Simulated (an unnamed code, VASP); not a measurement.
# Cross-check of PbI2 between VASP and the unnamed code, part 2 of 2

Aim: how closely do two programs agree when they are given the same cell, functional and k mesh?

VASP 6.6.1 and the unnamed code.

So far: The starting structure; the unnamed code: G0W0 gap, PBE.

### Step 3. VASP: G0W0 gap, PBE

Level of this step: G0W0 on PBE; plane waves and PAW (Pb_d_GW, I_GW) (VASP).

The same cell, functional and mesh now go to VASP, with its own data sets and cutoff.

Lines of VASP's logs that name or quote its potential files are left out.

The run reads the wave functions of an earlier VASP run, which isn't shown here.

Contents of INCAR:

```
SYSTEM = PbI2
PREC = Accurate
ENCUT = 300
ISMEAR = 0
SIGMA = 0.01
LREAL = .FALSE.
GGA = PE
NBANDS = 376
ALGO = EVGW0
NELMGW = 1
ENCUTGW = 120
NOMEGA = 48
PRECFOCK = Fast
NBANDSGW = 24
LWAVE = .FALSE.
LCHARG = .FALSE.
```

Contents of POSCAR:

```
PbI2
1.0
    4.5550000000      0.0000000000      0.0000000000
   -2.2775000000      3.9447457142      0.0000000000
    0.0000000000      0.0000000000      6.9770000000
Pb I
1 2
Direct
    0.0000000000      0.0000000000      0.0000000000
    0.3333333333      0.6666666667      0.2650000000
    0.6666666667      0.3333333333      0.7350000000
```

Contents of KPOINTS:

```
Automatic mesh
0
Gamma
3 3 2
0 0 0
```

The projector-augmented-wave data sets are Pb_d_GW and I_GW (PBE family, release 64).

On the command line:

```
mpirun -np 8 vasp_std
```

Numbers of over 12 decimals in the logs are rounded to 6 here.

The log of the run:

```text
[banner, memory and clock lines left out]
running    8 mpi-ranks, on    1 nodes
 distrk:  each k-point on    8 cores,    1 groups
 distr:  one band on    1 cores,    8 groups

 POSCAR found type information on POSCAR PbI
 POSCAR found :  2 types and       3 ions
|                                                                             |
|           W    W    AA    RRRRR   N    N  II  N    N   GGGG   !!!           |
|           W    W   A  A   R    R  NN   N  II  NN   N  G    G  !!!           |
|           W    W  A    A  R    R  N N  N  II  N N  N  G       !!!           |
|           W WW W  AAAAAA  RRRRR   N  N N  II  N  N N  G  GGG   !            |
|           WW  WW  A    A  R   R   N   NN  II  N   NN  G    G                |
|           W    W  A    A  R    R  N    N  II  N    N   GGGG   !!!           |
|                                                                             |
|     For optimal performance we recommend to set                             |
|       NCORE = 2 up to number-of-cores-per-socket                            |
|     NCORE specifies how many cores store one orbital (NPAR=cpu/NCORE).      |
|     This setting can greatly improve the performance of VASP for DFT.       |
|     The default, NCORE=1 might be grossly inefficient on modern             |
|     multi-core architectures or massively parallel machines. Do your [...]  |
|     Unfortunately you need to use the default for GW and RPA                |
|     calculations (for HF NCORE is supported but not extensively tested      |
|     yet).                                                                   |
|                                                                             |

|                                                                             |
|           W    W    AA    RRRRR   N    N  II  N    N   GGGG   !!!           |
|           W    W   A  A   R    R  NN   N  II  NN   N  G    G  !!!           |
|           W    W  A    A  R    R  N N  N  II  N N  N  G       !!!           |
|           W WW W  AAAAAA  RRRRR   N  N N  II  N  N N  G  GGG   !            |
|           WW  WW  A    A  R   R   N   NN  II  N   NN  G    G                |
|           W    W  A    A  R    R  N    N  II  N    N   GGGG   !!!           |
|                                                                             |
|     The default for ENCUTGWSOFT is different in this version of VASP.       |
|     please manually set ENCUTGWSOFT =120 in the INCAR file.                 |
|                                                                             |

 LDA part: xc-table for (Slater+PW92), standard interpolation
 found WAVECAR, reading the header
 POSCAR, INCAR and KPOINTS ok, starting setup
 FFT: planning ... GRIDC
 FFT: planning ... GRID_SOFT
 FFT: planning ... GRID
 reading WAVECAR
 the WAVECAR file was read successfully
 initial charge from wavefunction

 The Fermi energy was updated, please check that it is located mid-gap
 values below the HOMO (VB) or above the LUMO (CB) will cause erroneous energies
 E-fermi :   2.9316

 calculate exact exchange contribution
 the WAVEDER file was read successfully
|                                                                             |
|           W    W    AA    RRRRR   N    N  II  N    N   GGGG   !!!           |
|           W    W   A  A   R    R  NN   N  II  NN   N  G    G  !!!           |
|           W    W  A    A  R    R  N N  N  II  N N  N  G       !!!           |
|           W WW W  AAAAAA  RRRRR   N  N N  II  N  N N  G  GGG   !            |
|           WW  WW  A    A  R   R   N   NN  II  N   NN  G    G                |
|           W    W  A    A  R    R  N    N  II  N    N   GGGG   !!!           |
|                                                                             |
|     Automatic setting of frequency mesh for GW failed. Frequency mesh       |
|     properly not suitable for determining QP energies. Consider             |
|     increasing number of kpoints.                                           |
|                                                                             |

energies w=
    0.000    0.000    1.979    0.000    3.951    0.000    5.908    0.000
    7.845    0.000    9.756    0.000   11.637    0.000   13.486    0.000
   15.303    0.000   17.088    0.000   18.841    0.000   20.566    0.000
   22.265    0.000   23.943    0.000   25.604    0.000   27.253    0.000
   28.895    0.000   30.536    0.000   32.183    0.000   33.842    0.000
   35.521    0.000   37.226    0.000   38.968    0.000   40.755    0.000
   42.598    0.000   44.508    0.000   46.500    0.000   48.589    0.000
   50.792    0.000   53.131    0.000   55.632    0.000   58.323    0.000
   61.241    0.000   64.431    0.000   67.948    0.000   71.861    0.000
   76.259    0.000   81.256    0.000   87.003    0.000   93.703    0.000
  101.635    0.000  111.191    0.000  122.947    0.000  137.773    0.000
  157.058    0.000  183.154    0.000  220.392    0.000  277.710    0.000
 responsefunction array rank=     392
 LDA part: xc-table for (Slater+PW92), standard interpolation

 allocating   6 responsefunctions rank=   392
 shmem allocating  48 responsefunctions rank=   392
 response function shared by NCSHMEM nodes    1
 Doing            6  frequencies on each core in blocks of           48
NQ=   1    0.0000    0.0000    0.0000,
|.........|.........|.........|.........|.........|.........|.........|.........
 performed        303000 updates of chi_q(r,r)
 total number of BLAS operations        348.45 Gflops
NQ=   2    0.3333   -0.0000    0.0000,
|.........|.........|.........|.........|.........|.........|.........|.........
 performed        822000 updates of chi_q(r,r)
 total number of BLAS operations        927.01 Gflops
NQ=   3    0.3333    0.3333    0.0000,
|.........|.........|.........|.........|.........|.........|.........|.........
 performed       1197000 updates of chi_q(r,r)
 total number of BLAS operations       1369.87 Gflops
NQ=   4    0.0000    0.0000    0.5000,
|.........|.........|.........|.........|.........|.........|.........|.........
 performed       1500000 updates of chi_q(r,r)
 total number of BLAS operations       1663.65 Gflops
NQ=   5    0.3333   -0.0000    0.5000,
|.........|.........|.........|.........|.........|.........|.........|.........
 performed       2019000 updates of chi_q(r,r)
 total number of BLAS operations       2264.12 Gflops
NQ=   6    0.3333    0.3333    0.5000,
|.........|.........|.........|.........|.........|.........|.........|.........
 performed       2394000 updates of chi_q(r,r)
 total number of BLAS operations       2720.94 Gflops
 resolving degeneracies of screened two electron integrals

 calculate QP shifts <psi_nk| G(iteration)W_0 |psi_nk>: iteration 1
 entering main loop
```

Hardware: 8 MPI ranks of Intel Xeon Platinum 8488C (Sapphire Rapids), shared host.

OUTCAR, selected parts (step 3):

```text
ion  position               nearest neighbor table
   1  0.000  0.000  0.000-   2 3.21   3 3.21   2 3.21   3 3.21   3 3.21   2 3.21
   2  0.333  0.667  0.265-   1 3.21   1 3.21   1 3.21
   3  0.667  0.333  0.735-   1 3.21   1 3.21   1 3.21

  LATTYP: Found a hexagonal cell.
 ALAT       =     4.5550000000
 C/A-ratio  =     1.5317233809

 Subroutine GETGRP returns: Found 12 space group operations
 (whereof 12 operations were pure point group operations)

The static configuration has the point symmetry D_3d.

 Found      6 irreducible k-points:

   k-points           NKPTS =      6   k-points in BZ     NKDIM =     18   number of bands    NBANDS=    376

   dimension x,y,z NGX =    28 NGY =   28 NGZ =   40
   dimension x,y,z NGXF=    56 NGYF=   56 NGZF=   80

   ENCUT  =  300.0 eV  22.05 Ry    4.70 a.u.   6.43  6.43  9.85*2*pi/ulx,y,z

   NELECT =      30.0000    total number of electrons

  energy-cutoff  :      300.00
  volume of cell :      125.36
      direct lattice vectors                 reciprocal lattice vectors
     4.555000000  0.000000000  0.000000000     0.219538968  0.126750882  0.000000000
    -2.277500000  3.944745714  0.000000000     0.000000000  0.253501765  0.000000000
     0.000000000  0.000000000  6.977000000     0.000000000  0.000000000  0.143328078

 k-points in reciprocal lattice and weights: Automatic mesh
   0.00000000  0.00000000  0.00000000       0.056
   0.33333333 -0.00000000  0.00000000       0.333
   0.33333333  0.33333333  0.00000000       0.111
   0.00000000  0.00000000  0.50000000       0.056
   0.33333333 -0.00000000  0.50000000       0.333
   0.33333333  0.33333333  0.50000000       0.111

 E-fermi :   2.9316

 QP shifts <psi_nk| G(iteration)W_0 |psi_nk>: iteration 1
 for sc-GW calculations column KS-energies equals QP-energies in previous step
 and V_xc(KS)=  KS-energies - (<T + V_ion + V_H > + <T+V_H+V_ion>^1  + <V_x>^1)
 k-point   1 :       0.0000    0.0000    0.0000
  band No.  KS-energies  QP-energies   sigma(KS)   V_xc(KS)     V^pw_x(r,r')   Z            occupation Imag(sigma)
    ...
     12       0.8062      -0.6086     -12.8329     -11.1093     -14.0915       0.8208       2.0000       0.6166
     13       0.9006      -0.5568     -12.8848     -11.1061     -14.1744       0.8193       2.0000       0.6135
     14       0.9006      -0.5568     -12.8848     -11.1061     -14.1744       0.8193       2.0000       0.6135
     15       1.1212      -0.2095     -12.8829     -11.2595     -14.0561       0.8197       2.0000       0.5913
     16       4.2777       4.6093      -8.3157      -8.7097      -5.3221       0.8417       0.0000      -0.5330
     17       5.1824       5.4901      -9.2049      -9.5715      -6.1437       0.8393       0.0000      -0.5647
     18       5.1824       5.4901      -9.2049      -9.5715      -6.1437       0.8393       0.0000      -0.5647
     19       8.2284       8.6307      -6.5868      -7.0573      -3.2349       0.8551       0.0000      -0.6397
    ...

 k-point   2 :       0.3333   -0.0000    0.0000
  band No.  KS-energies  QP-energies   sigma(KS)   V_xc(KS)     V^pw_x(r,r')   Z            occupation Imag(sigma)
    ...
     12      -0.0901      -1.6472     -12.4133     -10.5221     -13.8392       0.8233       2.0000       0.6956
     13       0.7742      -0.6648     -12.4964     -10.7448     -13.6822       0.8216       2.0000       0.6003
     14       1.0882      -0.3334     -12.9660     -11.2298     -14.2014       0.8188       2.0000       0.5954
     15       1.5124       0.1306     -12.8698     -11.1890     -13.7182       0.8222       2.0000       0.5114
     16       4.6965       5.0458      -8.5106      -8.9254      -5.5044       0.8420       0.0000      -0.5406
     17       5.5135       5.8659      -9.2511      -9.6708      -6.2064       0.8398       0.0000      -0.5668
     18       6.0461       6.4975      -9.4730     -10.0106      -6.3596       0.8397       0.0000      -0.5962
     19       7.2686       7.5984      -6.5593      -6.9468      -3.3525       0.8511       0.0000      -0.6078
    ...

 k-point   3 :       0.3333    0.3333    0.0000
  band No.  KS-energies  QP-energies   sigma(KS)   V_xc(KS)     V^pw_x(r,r')   Z            occupation Imag(sigma)
    ...
     12      -0.4965      -2.0974     -12.1440     -10.2082     -13.5932       0.8270       2.0000       0.7167
     13       0.2099      -1.3240     -12.2955     -10.4309     -13.6833       0.8226       2.0000       0.6722
     14       0.2099      -1.3240     -12.2955     -10.4309     -13.6833       0.8226       2.0000       0.6722
     15       1.1371      -0.3158     -12.4981     -10.7393     -13.3970       0.8261       2.0000       0.5341
     16       6.1383       6.6418      -9.6477     -10.2484      -6.4721       0.8382       0.0000      -0.6112
     17       6.1383       6.6418      -9.6477     -10.2484      -6.4721       0.8382       0.0000      -0.6112
     18       6.4168       6.9009      -9.7745     -10.3514      -6.5762       0.8390       0.0000      -0.6360
     19       8.2459       8.6480      -6.5285      -7.0009      -3.2441       0.8511       0.0000      -0.6428
    ...

 k-point   4 :       0.0000    0.0000    0.5000
  band No.  KS-energies  QP-energies   sigma(KS)   V_xc(KS)     V^pw_x(r,r')   Z            occupation Imag(sigma)
    ...
     12       0.6716      -0.7693     -12.8160     -11.0617     -14.1327       0.8213       2.0000       0.6390
     13       1.0790      -0.3561     -12.9652     -11.2142     -14.2085       0.8196       2.0000       0.5949
     14       1.0790      -0.3561     -12.9652     -11.2142     -14.2085       0.8196       2.0000       0.5949
     15       1.8278       0.4912     -13.0310     -11.4050     -13.7316       0.8220       2.0000       0.4737
     16       4.0354       4.3459      -8.1552      -8.5232      -5.1600       0.8438       0.0000      -0.5316
     17       4.9957       5.2805      -9.0492      -9.3884      -6.0367       0.8399       0.0000      -0.5499
     18       4.9957       5.2805      -9.0492      -9.3884      -6.0367       0.8399       0.0000      -0.5499
     19       8.2512       8.6846      -6.3857      -6.8945      -3.0853       0.8517       0.0000      -0.6467
    ...

[... 2 further parts left out ...]
```

### Step 4. Comparison

Known differences besides the potentials themselves: the two programs' PAW sets differ in cores and partial waves; the data sets hold 48 valence electrons in the unnamed code (default PAW (the set named soft_2) files) and 30 in VASP; the cutoff is 420 eV in the unnamed code and 300 eV in VASP; VASP leaves aspherical gradient terms in its spheres out (LASPH is not set), the unnamed code keeps them; the unnamed code integrates over frequency by contour deformation, VASP on a grid of NOMEGA points. Total energies have different zeros and are not compared.

The two programs side by side:

```
                 quantity  unnamed  VASP  difference
G0W0 gap on the mesh (eV)    3.15  3.85       -0.70
    PBE gap under it (eV)    2.21  2.21       +0.01
```

VASP's log warns that its frequency grid doesn't suit quasiparticle energies on this mesh.

### Step 5. Further runs

Further runs change the set-up of one program: the unnamed code's method, potentials or start, or VASP's data sets, cutoff or form of LDA. The table gives the unnamed code less VASP for each quantity, since a change that brings one quantity closer may part another.

```csv
run,G0W0 gap on the mesh (eV),PBE gap under it (eV)
as above,-0.70,0.0067
The unnamed code's larger PAW set (cutoff 700 eV),-0.72,0.0096
norm-conserving potentials (cutoff 952 eV),-0.80,0.0043
```

Wall times of the further runs, in the table's order: the unnamed code 64 s and the unnamed code 64 s, on 4 threads of Arm Neoverse V1, shared host.

### Step 6. What came out

| Quantity | Value |
| --- | --- |
| difference in G0W0 gap on the mesh (G0W0 gap, PBE) | -0.70 eV |

What this shows: The difference in G0W0 gap on the mesh is -0.70 eV (G0W0 gap, PBE), beyond the 0.15 eV picked in this series as the mark of a large difference. G0W0 gap, PBE, the unnamed code's larger PAW set (cutoff 700 eV): the difference in PBE gap under it goes from 0.0067 to 0.0096 eV. G0W0 gap, PBE, norm-conserving potentials (cutoff 952 eV): the difference in PBE gap under it goes from 0.0067 to 0.0043 eV. How closely two codes agree says nothing of how well the functional describes the real material.

### A fault in the set-up: too few frequencies

Before these numbers are used, one warning in the log of VASP's run of step 3 needs an answer:

```text
 -----------------------------------------------------------------------------
|                                                                             |
|           W    W    AA    RRRRR   N    N  II  N    N   GGGG   !!!           |
|           W    W   A  A   R    R  NN   N  II  NN   N  G    G  !!!           |
|           W    W  A    A  R    R  N N  N  II  N N  N  G       !!!           |
|           W WW W  AAAAAA  RRRRR   N  N N  II  N  N N  G  GGG   !            |
|           WW  WW  A    A  R   R   N   NN  II  N   NN  G    G                |
|           W    W  A    A  R    R  N    N  II  N    N   GGGG   !!!           |
|                                                                             |
|     Automatic setting of frequency mesh for GW failed. Frequency mesh       |
|     properly not suitable for determining QP energies. Consider             |
|     increasing number of kpoints.                                           |
|                                                                             |
 -----------------------------------------------------------------------------
```

With NOMEGA = 48 and the range left to VASP, the grid reaches 278 eV, and near 10 eV its points lie 1.88 eV apart. Its first step, 1.98 eV, is too large beside a starting gap of 2.21 eV. The warning suggests more k points, but the grid itself can be refined on the same mesh. Unless CSHIFT is set, fewer frequencies also mean a wider broadening of the response, and a wide broadening shifts the quasiparticle levels.

The cure is more frequencies, with the end of the grid's dense part (OMEGAMAX) set by hand. CSHIFT is fixed as well, or the broadening would change with every grid. After a fresh ground state and empty bands, the GW step runs with these changes:

```diff
-NOMEGA = 48
+NOMEGA = 384
+MAXMEM = 1400
+OMEGAMAX = 30
+CSHIFT = 0.2
```

MAXMEM only caps each rank's memory. Started by `mpirun -np 8 vasp_std`, it gives these band edges in OUTCAR:

```text
 k-point   4 :       0.0000    0.0000    0.5000
  band No.  KS-energies  QP-energies   sigma(KS)   V_xc(KS)     V^pw_x(r,r')   Z            occupation Imag(sigma)
    ...
     15       1.8278       0.8768     -12.6581     -11.4050     -13.7316       0.7589       2.0000       0.0315
     16       4.0354       3.9380      -8.6473      -8.5232      -5.1600       0.7855       0.0000      -0.0420
```

One finer run alone wouldn't show convergence, so it is part of a series:

| run | NOMEGA | OMEGAMAX (eV) | CSHIFT (eV) | spacing near 10 eV (eV) | grid warning | gap (eV) |
| --- | --- | --- | --- | --- | --- | --- |
| first run | 48 | default | default | 1.88 | yes | 3.855 |
| the same again | 48 | default | default | 1.88 | yes | 3.855 |
| test | 192 | 30 | 0.4 | 0.30 | no | 3.076 |
| test | 192 | 30 | 0.2 | 0.30 | no | 3.062 |
| rerun | 384 | 30 | 0.2 | 0.15 | no | 3.061 |

Doubling the grid from 192 to 384 points moves the gap by under 1 meV, and the warning is gone. Halving the broadening from 0.4 to 0.2 eV moves it by 14 meV. So the frequency integration is now good to about 0.02 eV. The first run was on 8 MPI ranks of Intel Xeon Platinum 8488C (Sapphire Rapids), shared host. The new runs used another build of VASP 6.6.1, on 8 MPI ranks of AMD EPYC (Zen 4) in a virtual machine, shared host.

The quasiparticle gap on this mesh is 3.06 eV, not 3.85 eV: the first grid put it 0.79 eV (26 %) too high. The GW correction to the starting gap is +0.85 eV in place of +1.65 eV. Anything else that rests on VASP's first quasiparticle levels still carries the first grid's error. The reruns keep the bands, response cutoff and k mesh of the first, so they say nothing about convergence in those.

Beside the unnamed code, whose run is unchanged:

| quantity (eV) | unnamed code | VASP, first | VASP, rerun | difference, first | difference, rerun |
| --- | --- | --- | --- | --- | --- |
| G0W0 gap | 3.15 | 3.85 | 3.06 | -0.70 | +0.09 |

The two programs' G0W0 gaps were 0.70 eV apart, and now are 0.09 eV apart. Most of the first difference came from VASP's frequency grid.

[Lines on the potential files, build, host, timing and source positions are cut from VASP's logs without a mark.]

[Logs are printed without paths, hosts, clocks, repeated set-up lines and the standing remarks that a program may print on its own settings, such as how far it seeks lower states.]

[Hosts, paths, dates, database ids (printed as entryN), source tags and the programs' standing remarks are cut or masked in the printed files.]
